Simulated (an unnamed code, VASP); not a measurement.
# AlAs: VASP beside the unnamed code, part 2 of 2

Wanted: the spread between two codes on one cell, functional and k mesh. The cell is taken from a series of runs on this material, whose earlier steps may have relaxed, scaled, displaced or heated it; both programs get it as it stands.

VASP 6.6.1 and the unnamed code.

So far: Starting point; VASP: dielectric response, PBEsol.

## (3) the unnamed code: dielectric response, PBEsol

Level of this step: the unnamed code beside VASP: Kohn-Sham DFT, plane waves, PBEsol (unnamed code).

Unnamed-code runs on norm-conserving files, of PseudoDojo where its log says so.

The same cell, functional and mesh now go to the unnamed code, which takes its cutoff from its data sets.

input.yaml

```yaml
crystal:
  lattice:
    - [0.0, 2.8304, 2.8304]
    - [2.8304, 0.0, 2.8304]
    - [2.8304, 2.8304, 0.0]
  atoms:
    - { symbol: Al, position: [0.0, 0.0, 0.0] }
    - { symbol: As, position: [0.25, 0.25, 0.25] }
kpoints:
  mp_grid: { grid: [7, 7, 7] }
scf:
  occupations: { method: fixed }
hamiltonian:
  xc: pbesol
  pseudopotentials: { kind: nc }
dielectric: {}
```

Run with:

```console
$ dft run input.yaml --threads 4 --pin off --max-ram 8192MiB --backend cpu --events-out ev --progress --plain --runs-dir out
```

Numbers of over 12 decimals in the logs are rounded to 6 here.

What it wrote:

```text
Engine: dft, aarch64-unknown-linux-gnu
Pseudopotentials: kind: nc
Pseudopotential: Al, nc, valence charge 3, recommended cutoff 544.227725 eV (normal), Al.nc.paw (PseudoDojo's, or run here from an input of PseudoDojo's: the run reads no file of this project's for it)
Pseudopotential: As, nc, valence charge 15, recommended cutoff 1142.878222 eV (normal), As.nc.paw (PseudoDojo's, or run here from an input of PseudoDojo's: the run reads no file of this project's for it)
Functional definition: PBEsol
  exchange = pbesol_x
  correlation = pbesol_c
Crystal: 2 atoms, lattice volume = 45.350 Å³
Basis set: ecut = 1142.878222 eV, 3943 PW (Γ), exchange–correlation on 90×90×90 points (8 copies of the dense FFT grid, shifted against one another)
Bands: 13, of which v1, the nominal top of the filled ones, is band 9 counted from 1 (8 counted from 0)
Symmetry: 24 space group operations
k-points: 64 of 343 (irreducible under 4 space group operations, time reversal used)
Non-local potential: Al, projectors of the file, l = 0: 2, l = 1: 2, l = 2: 2
Non-local potential: As, projectors of the file, l = 0: 2, l = 1: 2, l = 2: 2
Initial density: superposition of atomic densities (chi_scale 0.1, normalization cell, long waves kept (reshape's long-wave potential 0.00 eV rms))
Initial wavefunctions: pseudopotential atomic-orbital guess
Functional: x = pbesol(κ = 0.804, μ = 0.123457), c = pbesol(β = 0.046)
SCF iter   1: F=—  HF=-2946.748845 eV  |F-HF|=—  |Δ(HF+E_count)|=         —  Δρ=3.66e-2  dr2=6.23e-1  ethr=3.10e-3  ⟨swp⟩=4.6  Hψ=4306  notcnv=0  defer=110
preconditioner: auto → none  [insulator: Δε(μ)=1.851 eV  Ē_g=10.068 eV  n_scr=14 (ndim 8)  ℏωp=15.6 eV  f_vac=0.000  ε∞_Penn≈3.4]
SCF iter   2: F=—  HF=-2946.598540 eV  |F-HF|=—  |Δ(HF+E_count)|=   1.50e-1  Δρ=1.61e-2  dr2=8.65e-2  ethr=3.10e-3  ⟨swp⟩=2.0  Hψ=1465  notcnv=0  defer=120
SCF iter   3: F=—  HF=-2946.583041 eV  |F-HF|=—  |Δ(HF+E_count)|=   1.55e-2  Δρ=3.82e-3  dr2=5.88e-3  ethr=4.81e-4  ⟨swp⟩=3.0  Hψ=1541  notcnv=0  defer=120
SCF iter   4: F=—  HF=-2946.581681 eV  |F-HF|=—  |Δ(HF+E_count)|=   1.36e-3  Δρ=8.68e-4  dr2=1.03e-4  ethr=3.27e-5  ⟨swp⟩=2.0  Hψ=1195  notcnv=0  defer=122
SCF iter   5: F=—  HF=-2946.581674 eV  |F-HF|=—  |Δ(HF+E_count)|=   7.06e-6  Δρ=4.64e-5  dr2=6.39e-7  ethr=5.70e-7  ⟨swp⟩=2.6  Hψ=1451  notcnv=0  defer=120
SCF iter   6: F=—  HF=-2946.581615 eV  |F-HF|=—  |Δ(HF+E_count)|=   5.88e-5  Δρ=8.07e-6  dr2=1.06e-8  ethr=3.55e-9  ⟨swp⟩=2.2  Hψ=1121  notcnv=0  defer=120
SCF iter   7: F=—  HF=-2946.581615 eV  |F-HF|=—  |Δ(HF+E_count)|=   8.97e-9  Δρ=1.12e-6  dr2=1.82e-10  ethr=5.91e-11  ⟨swp⟩=2.1  Hψ=1127  notcnv=0  defer=120
SCF iter   8: F=-2946.581615 eV  HF=-2946.581615 eV  |F-HF|=9.09e-13  |Δ(HF+E_count)|=  7.50e-11  Δρ=1.15e-7  dr2=1.15e-12  ethr=1.00e-12  ⟨swp⟩=6.1  Hψ=3932  notcnv=0
SCF 1 converged in 8 iterations: F = -2946.581615 eV  dr2 = 1.15e-12
NSCF: frozen V_eff on 6 k-points
DFPT response loops at Γ: preconditioner auto → none (the input reference at scf.mixing.eps_inf says where Resta's filter doesn't serve); β = 0.50; Broyden in place of MSR1
── the response to a field inside a basis, on 10×10×10 k-points: an SCF that follows is theirs, and a resumed run solves both again ──
Bands: 10, of which v1, the nominal top of the filled ones, is band 9 counted from 1 (8 counted from 0)
k-points: 110
Initial density: handed on by an earlier stage of this run
Initial wavefunctions: pseudopotential atomic-orbital guess (no wavefunctions were taken with the density)
Eigensolver: Dense (110 Hₖ)
SCF iter   1: F=—  HF=-2946.582190 eV  |F-HF|=—  |Δ(HF+E_count)|=         —  Δρ=1.56e-4  dr2=1.69e-5  ethr=1.00e-1
preconditioner: auto → none  [insulator: Δε(μ)=1.453 eV  Ē_g=7.656 eV  n_scr=14 (ndim 8)  ℏωp=15.6 eV  f_vac=0.002  ε∞_Penn≈5.1]
SCF iter   2: F=—  HF=-2946.582187 eV  |F-HF|=—  |Δ(HF+E_count)|=   3.85e-6  Δρ=5.64e-5  dr2=1.05e-6  ethr=9.40e-8
SCF iter   3: F=—  HF=-2946.582187 eV  |F-HF|=—  |Δ(HF+E_count)|=   1.40e-7  Δρ=2.29e-5  dr2=1.45e-7  ethr=5.83e-9
SCF iter   4: F=-2946.582187 eV  HF=-2946.582187 eV  |F-HF|=1.21e-9  |Δ(HF+E_count)|=   5.72e-8  Δρ=3.22e-6  dr2=1.46e-9  ethr=8.06e-10
SCF 1 converged in 4 iterations: F = -2946.582187 eV  dr2 = 1.46e-9
DFPT response loops at Γ: mixed as the last ones told, above
SCF converged after 8 iterations
Free energy (F): -2946.581615 eV
Harris-Foulkes:  -2946.581615 eV  (|F-HF|=9.09e-13)
Internal energy: -2946.581615 eV  (E = F + TS)
E sigma→0 (E₀):  -2946.581615 eV
Fermi energy:    6.406267 eV
--- Per-component energies (eV) ---
  E_band       = -266.805193
  E_kinetic    = 2093.827591
  E_local      = -2525.392101  (includes V_loc(G=0)·N_el)
  E_nonlocal   = -1407.841819
  E_hartree    = 1018.493028
  E_xc         = -669.332255
  E_vxc        = -464.384937  (∫ρ·V_xc dr)
  E_ewald      = -1456.336059
  E_smearing   = -0.000000  (= −TS)
  E_closure    = 0.000000  (closes the sum)
  Σ components = -2946.581615   (vs F -2946.581615, Δ=0.00e0)
--- Band table (eV; the first three rows and the last of 64) ---
  k-point 0: bands = [... 5 lower, -5.4891, 6.4063, 6.4063, 6.4063, 8.3566, 10.6738, 10.6738, 10.6738]
  k-point 1: bands = [... 5 lower, -5.2903, 4.6718, 6.2025, 6.2025, 9.1606, 11.0230, 11.0230, 11.2449]
  k-point 2: bands = [... 5 lower, -4.7561, 2.4915, 5.8413, 5.8413, 8.8429, 11.2897, 11.2897, 13.2834]
  k-point 63: bands = [... 5 lower, -3.8978, 1.5514, 3.1196, 5.2238, 9.3937, 12.6011, 12.8212, 13.1813]
--- Dielectric response (ions clamped): 3 representative field directions + reference, inside a basis on a mesh of 1000 k-points (Σ response iterations 9) ---
  ε∞ (high-frequency dielectric tensor):
        9.436007    -0.000000     0.000000
       -0.000000     9.436007     0.000000
        0.000000     0.000000     9.436007
  Born effective charges Z* (e; rows j = field, columns β = displacement):
    site 0:
         2.12255   -0.00000    0.00000
         0.00000    2.12255    0.00000
        -0.00000    0.00000    2.12255
    site 1:
        -2.12255    0.00000   -0.00000
        -0.00000   -2.12255   -0.00000
         0.00000   -0.00000   -2.12255
  Z* charge neutrality: 7.656e-4 e pre-enforcement
  solved inside a basis spanned on kpoints, on 10×10×10 k-points transformed towards the longest dipole: ε∞ is read to err by 2.9e-2, Z* by 1.6e-2 e (field_mesh: kpoints solves on kpoints); Z* is corrected for what the basis lacks
```

Wall time 22 s (4 threads of Arm Neoverse V2, shared host); peak memory 0.89 GiB.

In the SCF lines HF is the Harris–Foulkes energy and dr2 the Hartree energy of the density residual, in eV; the loop may stop once dr2 is under the threshold and the program's other checks hold. Hψ counts applications of the Hamiltonian.

## (4) Differences

Known differences besides the potentials themselves: fixed occupations in the unnamed code, narrow Gaussian smearing in VASP; VASP's response is taken on the typed mesh, the unnamed code refines its own for the field response alone; the data sets hold 18 valence electrons in the unnamed code (on norm-conserving files, of PseudoDojo where its log says so) and 8 in VASP; the cutoff is 1142.88 eV in the unnamed code and 400 eV in VASP. Total energies have different zeros and are not compared.

The two programs side by side:

```csv
quantity,unnamed code,VASP,difference
ε∞ xx,9.44,10.46,-9.81 %
ε∞ yy,9.44,10.46,-9.81 %
ε∞ zz,9.44,10.46,-9.81 %
```

## (5) Other set-ups

Further runs change the set-up of one program: the unnamed code's method, potentials or start, or VASP's data sets, cutoff or form of LDA. The table gives the unnamed code less VASP for each quantity, since a change that brings one quantity closer may part another.

```csv
run,ε∞ xx (%),ε∞ yy (%),ε∞ zz (%)
as above,-9.8,-9.8,-9.8
VASP with the data sets Al and As_d and a cutoff of 520 eV,-9.6,-9.6,-9.6
```

## (6) Results

```json
{
 "difference in ε∞ xx (dielectric response, PBEsol)": "-9.8 %"
}
```

What this shows: The difference in ε∞ xx is -9.8 % (dielectric response, PBEsol), beyond the 5 % picked in this series as the mark of a large difference. The data sets hold unlike numbers of valence electrons (18 in the unnamed code and 8 in VASP), so part of the differences may come from the potentials. For dielectric response, PBEsol, no further run moves any of the tabulated differences by more than a quarter of its size. How closely two codes agree says nothing of how well the functional describes the real material.

## A fault in the set-up: too coarse a k mesh for the dielectric tensor

This part doesn't show the input or log of the main run discussed here.

The dielectric tensor of VASP's dielectric run of AlAs at PBEsol with ENCUT = 400 comes from a 7×7×7 mesh. It converges far more slowly with the k mesh than the energy does, because the transitions with the least energy weigh most and often lie in a small part of the zone. VASP doesn't warn of that, so only denser meshes can show it.

The rerun has a denser mesh. Changes to INCAR:

```diff
+KPAR = 4
```

KPOINTS:

```
Automatic mesh
0
Gamma
14 14 14
0 0 0
```

KPAR shares the k points among the ranks. The runs of the test:

| run | k mesh | ε∞ xx |
| --- | --- | --- |
| first run | 7×7×7 | 10.463 |
| the same again | 7×7×7 | 10.463 |
| test | 11×11×11 | 9.569 |
| rerun | 14×14×14 | 9.491 |

The last step of the series changes these results by at most 0.078 in ε∞, which is about how well the rerun is converged in this setting. The first run was on 1 MPI rank of Intel Xeon Platinum 8559C (Emerald Rapids), shared host. The new runs used another build of VASP 6.6.1, on 4 MPI ranks of AMD EPYC (Zen 4) in a virtual machine, shared host.

The same test was made on these other runs of the study:

| run | quantity | first | rerun |
| --- | --- | --- | --- |
| PBEsol dielectric run, Al + As_d, rerun on 14×14×14 | ε∞ xx | 10.438 | 9.471 |

ε∞ xx goes from 10.463 to 9.491 (-9.3 %). These values supersede the first ones. Other numbers and conclusions that rest on the first run may be off too.

Beside the unnamed code, whose run is unchanged and keeps its own mesh (differences are the unnamed code less VASP):

| quantity | unnamed code | VASP, first | VASP, rerun | difference, first | difference, rerun |
| --- | --- | --- | --- | --- | --- |
| ε∞ xx, PBEsol dielectric run, Al + As | 9.436 | 10.463 | 9.491 | -1.027 | -0.055 |

The rerun lies closer to the unnamed code, so VASP's set-up was at least part of the first difference there.

[Lines on the potential files, build, host, timing and source positions are cut from VASP's logs without a mark.]

[Logs are printed without paths, hosts, clocks, repeated set-up lines and the standing remarks that a program may print on its own settings, such as how far it seeks lower states.]

[Hosts, paths, dates, database ids (printed as entryN), source tags and the programs' standing remarks are cut or masked in the printed files.]

[VASP runs that did not converge can be left out without a line of their own.]
